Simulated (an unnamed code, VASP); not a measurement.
# SnTe: VASP beside the unnamed code, part 2 of 2

Aim: how closely do two programs agree when they are given the same cell, functional and k mesh? The cell is taken from a series of runs on this material, whose earlier steps may have relaxed, scaled, displaced or heated it; both programs get it as it stands.

VASP 6.6.1 and the unnamed code.

So far. Step 4 (Comparison): The largest component of a force difference here is 12 meV/Å. A gap on the mesh is an upper bound, since the band edges may lie between its points. Where the cell holds vacuum, a pressure given here is an average over it and none of the material.

### 5. VASP: single point, r2SCAN

Level of this step: r2SCAN; plane waves and PAW (Sn_d, Te) (VASP).

A single point takes one fixed geometry, so differences don't come from the geometry; what else differs is listed under the comparison.

INCAR

```
SYSTEM = SnTe
PREC = Accurate
ENCUT = 440
EDIFF = 1E-06
NELM = 120
ISMEAR = 0
SIGMA = 0.01
LREAL = .FALSE.
ALGO = Normal
METAGGA = R2SCAN
LASPH = .TRUE.
NBANDS = 26
LORBIT = 11
LWAVE = .FALSE.
LCHARG = .FALSE.
ISIF = 2
LDIPOL = .TRUE.
IDIPOL = 3
DIPOL = 0.5 0.5 0.5
LVHAR = .TRUE.
GGA_COMPAT = .FALSE.
EFERMI = MIDGAP
NELMDL = -8
LMIXTAU = .TRUE.
KPAR = 2
```

POSCAR

```
SnTe
1.0
    4.5594486497      0.0000000000      0.0000000000
    0.0000000000      4.5616783254      0.0000000000
    0.0000000000      0.0000000000     29.5000000000
Sn Te
2 2
Direct
    0.0553144511      0.0000000000      0.5452180727
    0.5553144511      0.5000000000      0.4547819273
    0.5446855489      0.5000000000      0.5535172982
    0.0446855489      0.0000000000      0.4464827018
```

KPOINTS

```
Automatic mesh
0
Gamma
6 6 1
0 0 0
```

PAW data sets: Sn_d and Te (PBE family, release 64).

The run is started by

```sh
$ mpirun -np 2 vasp_std
```

Numbers of over 12 decimals in the logs are rounded to 6 here.

Output:

```text
[banner, memory and clock lines left out]
running    2 mpi-ranks, on    1 nodes
[...]
|                                                                             |
|               ----> ADVICE to this user running VASP <----                  |
|                                                                             |
|     You enforced a specific xc type in the INCAR file but a different       |
|     [... a line on the potential file left out ...]
|     I HOPE YOU KNOW WHAT YOU ARE DOING!                                     |
|                                                                             |

 LDA part: xc-table for (None), standard interpolation
 POSCAR, INCAR and KPOINTS ok, starting setup
[...]
entering main loop
       N       E                     dE             d eps       ncg     rms          rms(c)
DAV:   1     0.148759911027E+03    0.14876E+03   -0.15736E+04  1104   0.102E+03
DAV:   2    -0.835006540738E+02   -0.23226E+03   -0.22921E+03  1018   0.244E+02
DAV:   3    -0.106458193189E+03   -0.22958E+02   -0.22732E+02  1034   0.941E+01
DAV:   4    -0.107256660144E+03   -0.79847E+00   -0.79610E+00  1118   0.205E+01
[...]
DAV:  81    -0.101027742683E+03   -0.15159E-05   -0.13951E-06   676   0.101E-02    0.840E-02
DAV:  82    -0.101027674216E+03    0.68467E-04   -0.36358E-05   704   0.364E-02    0.844E-02
DAV:  83    -0.101027673751E+03    0.46499E-06   -0.26703E-07   738   0.440E-03
   1 F= -.10102767E+03 E0= -.10102767E+03  d E =0.000000E+00
```

Parts of OUTCAR (step 5):

```text
  Total       -0.0531601     -0.0928924     -0.1568722      0.0000000      0.0000000      0.0000000
  in kB       -0.1388152     -0.2425669     -0.4096356      0.0000000      0.0000000      0.0000000
  external PRESSURE =      -0.2636726 kB  Pullay stress =       0.0000000 kB

 POSITION                                       TOTAL-FORCE (eV/Angst)
 -----------------------------------------------------------------------------------
      0.25220      0.00000     16.08393         0.029004      0.000000     -0.059122
      2.53193      2.28084     13.41607         0.029004      0.000000      0.059122
      2.48347      2.28084     16.32876        -0.029004      0.000000     -0.106672
      0.20374      0.00000     13.17124        -0.029004      0.000000      0.106672
 -----------------------------------------------------------------------------------
    total drift:                                0.001112      0.000000     -0.000002

  FREE ENERGIE OF THE ION-ELECTRON SYSTEM (eV)
  ---------------------------------------------------
  free  energy   TOTEN  =      -101.0276737513 eV

  energy  without entropy=     -101.0276737513  energy(sigma->0) =     -101.02767375

[... 3 further parts left out ...]
[key lines of the parts left out:]
E-fermi :  -1.6482
```

### 6. The unnamed code: single point, r2SCAN

The same cell, functional and mesh now go to the unnamed code, which takes its cutoff from its data sets.

The cell is taken from a series of runs on this material, whose earlier steps may have relaxed, scaled, displaced or heated it; both programs get it as it stands.

input.yaml

```yaml
crystal:
  lattice:
    - [4.5594486497, 0.0, 0.0]
    - [0.0, 4.5616783254, 0.0]
    - [0.0, 0.0, 29.5]
  atoms:
    - { symbol: Sn, position: [0.0553144511, 0.0, 0.5452180727] }
    - { symbol: Te, position: [0.5446855489, 0.5, 0.5535172982] }
    - { symbol: Sn, position: [0.5553144511, 0.5, 0.4547819273] }
    - { symbol: Te, position: [0.0446855489, 0.0, 0.4464827018] }
  periodic: [true, true, false]
kpoints:
  mp_grid: { grid: [6, 6, 1] }
  band_path:
    path:
      - [0.0, 0.0, 0.0]
      - [0.5, 0.0, 0.0]
      - [0.5, 0.5, 0.0]
      - [0.0, 0.5, 0.0]
      - [0.4, 0.0, 0.0]
    npoints: 1
hamiltonian:
  xc: r2scan
scf:
  occupations: { method: fixed }
  n_extra_bands: 5
output:
  eigenvalues: true
  forces: true
  stress: true
```

The run is started by

```sh
$ dft run input.yaml --threads 3 --pin off --max-ram 92160MiB --backend cuda --events-out ev --progress --plain --runs-dir out --devices 1 --max-vram 13GiB
```

Output:

```text
[...]
GPUs: using 1 of 1 available (devices: 1).
[...]
GPU FFT provider: cuFFT
GPU libraries: cuBLAS 13.8.2, cuFFT 12.4.0, cuSOLVER 12.3.4
Crystal: 4 atoms, lattice volume = 613.563 Å³
Basis set: ecut = 500 eV, 15631 PW (Γ), exchange–correlation on 144×144×864 points (64 copies of the dense FFT grid, shifted against one another)
[...]
k-point 1: bands = [... 26 lower, -7.0283, -6.1117, -5.5683, -5.5058, -2.7494, -1.4903 (-1.4903°), -1.4254 (-1.4254°), -0.6849, ... 1 higher]
  k-point 2: bands = [... 26 lower, -6.4924, -5.7349, -5.5240, -4.4827, -2.9520, -2.8797, -2.6241, -2.0070, ... 1 higher]
  k-point 15: bands = [... 26 lower, -7.8309, -7.8309, -6.3586, -6.3586, -1.3079, -1.3079, -0.5063, -0.5063, ... 1 higher]
  ° read free of the cell's end (the report's vacuum.weakly_bound_levels)
[key lines of the parts left out:]
SCF converged after 8 iterations
Free energy (F): -26067.636477 eV
Fermi energy:    -4.480787 eV
P = ½ c Tr σ = -0.2800 N/m
```

Elapsed: 21 s, on 1 × NVIDIA H100 80GB HBM3 (shared by up to 6 runs) with 3 threads of AMD EPYC 7R13 (Zen 3), shared host; peak memory 1.8 GiB.

### 7. Differences

What differs besides the data sets and the points named for the pairs above, as far as they apply: VASP keeps PBE cores, the unnamed code makes them for the functional; fixed occupations in the unnamed code, narrow Gaussian smearing in VASP; the data sets hold 60 valence electrons in the unnamed code (on its default PAW (the set named soft_2) files) and 40 in VASP; the cutoff is 500 eV in the unnamed code and 440 eV in VASP. Total energies have different zeros and are not compared.

Both answers:

| quantity | unnamed code | VASP | difference |
| --- | --- | --- | --- |
| gap on the k mesh (eV) | 1.330 | 1.321 | +0.009 |

Forces (eV/Å; atoms numbered as in POSCAR):

| atom | unnamed code x, y, z | VASP x, y, z |
| --- | --- | --- |
| Sn1 | 0.030, 0.000, -0.049 | 0.029, 0.000, -0.059 |
| Sn2 | 0.030, 0.000, 0.049 | 0.029, 0.000, 0.059 |
| Te3 | -0.030, 0.000, -0.131 | -0.029, 0.000, -0.107 |
| Te4 | -0.030, 0.000, 0.131 | -0.029, 0.000, 0.107 |

The forces differ by 11 meV/Å r.m.s., which is 20.5 % of the r.m.s. force of 0.053 eV/Å (both taken over all components). A gap on the mesh is an upper bound, since the band edges may lie between its points. VASP's last cycles still show a density residual of 8e-03, so its state may not be settled. Where the cell holds vacuum, a pressure given here is an average over it and none of the material.

### 8. Summary of results

* difference in gap on the k mesh (single point, PBE): 0.0076 eV
* r.m.s. force difference (single point, PBE): 6.5 meV/Å
* r.m.s. force difference (single point, r2SCAN): 11 meV/Å

The r.m.s. force difference is 11 meV/Å (single point, r2SCAN), within the 12 meV/Å picked in this series as the mark of a large difference. The data sets hold unlike numbers of valence electrons (60 in the unnamed code and 40 in VASP), so part of the differences may come from the potentials. Such differences can come from data sets, numerical settings and the points named under the comparisons, not from the functional's error against experiment.

### Rerun: the electronic cycle stopped too early

The electronic cycle of VASP's single point in step 5 ended like this:

```text
DAV:  81    -0.101027742683E+03   -0.15159E-05   -0.13951E-06   676   0.101E-02    0.840E-02
DAV:  82    -0.101027674216E+03    0.68467E-04   -0.36358E-05   704   0.364E-02    0.844E-02
DAV:  83    -0.101027673751E+03    0.46499E-06   -0.26703E-07   738   0.440E-03
```

It met EDIFF = 1e-06 eV while the density's residual, rms(c) in the last column, was still 0.0084. EDIFF only tests the change in energy from one step to the next, and that can pause while the density is still moving.

The rerun has a tighter EDIFF. Changes to INCAR:

```diff
-EDIFF = 1E-06
+EDIFF = 1E-09
-NELM = 120
+NELM = 300
-KPAR = 2
+KPAR = 8
```

KPAR shares the k points among the ranks. Started by `mpirun -np 8 vasp_std`, it ends with:

```text
DAV: 244    -0.101027753530E+03    0.86766E-09   -0.28238E-08   704   0.126E-03    0.508E-06
DAV: 245    -0.101027753531E+03   -0.10650E-08    0.39163E-10   672   0.207E-04    0.444E-06
DAV: 246    -0.101027753531E+03    0.67848E-09    0.10007E-09   584   0.639E-05
   1 F= -.10102775E+03 E0= -.10102775E+03  d E =0.000000E+00
```

The runs side by side:

| run | EDIFF (eV) | last rms(c) | energy (eV) | gap (eV) | largest force (eV/Å) |
| --- | --- | --- | --- | --- | --- |
| first run | 1e-06 | 8.4e-03 | -101.0277 | 1.321 | 0.111 |
| test | 1e-08 | 1.4e-05 | -101.0278 | 1.322 | 0.118 |
| rerun | 1e-09 | 4.4e-07 | -101.0278 | 1.322 | 0.118 |

The last step of the series changes these results by at most 0.0001 eV and 0.001 eV/Å, which is about how well the rerun is converged in this setting. The first run was on 2 MPI ranks of AMD EPYC 9R45 (Zen 5), shared host. The new runs used another build of VASP 6.6.1, on 8 MPI ranks of AMD EPYC (Zen 4) in a virtual machine, shared host.

Single force components change by up to 0.026 eV/Å. The new values replace the first ones. The other numbers above are still those of the first settings.

Beside the unnamed code, whose run is unchanged (differences are the unnamed code less VASP):

| quantity | unnamed code | VASP, first | VASP, rerun | difference, first | difference, rerun |
| --- | --- | --- | --- | --- | --- |
| gap (eV) | 1.330 | 1.321 | 1.322 | +0.009 | +0.008 |

The r.m.s. difference from the unnamed code's forces goes from 11 to 9.1 meV/Å.

[Lines on the potential files, build, host, timing and source positions are cut from VASP's logs without a mark.]

[Logs are printed without paths, hosts, clocks, repeated set-up lines and the standing remarks that a program may print on its own settings, such as how far it seeks lower states.]

[Hosts, paths, dates, database ids (printed as entryN), source tags and the programs' standing remarks are cut or masked in the printed files.]

[VASP runs that did not converge can be left out without a line of their own.]
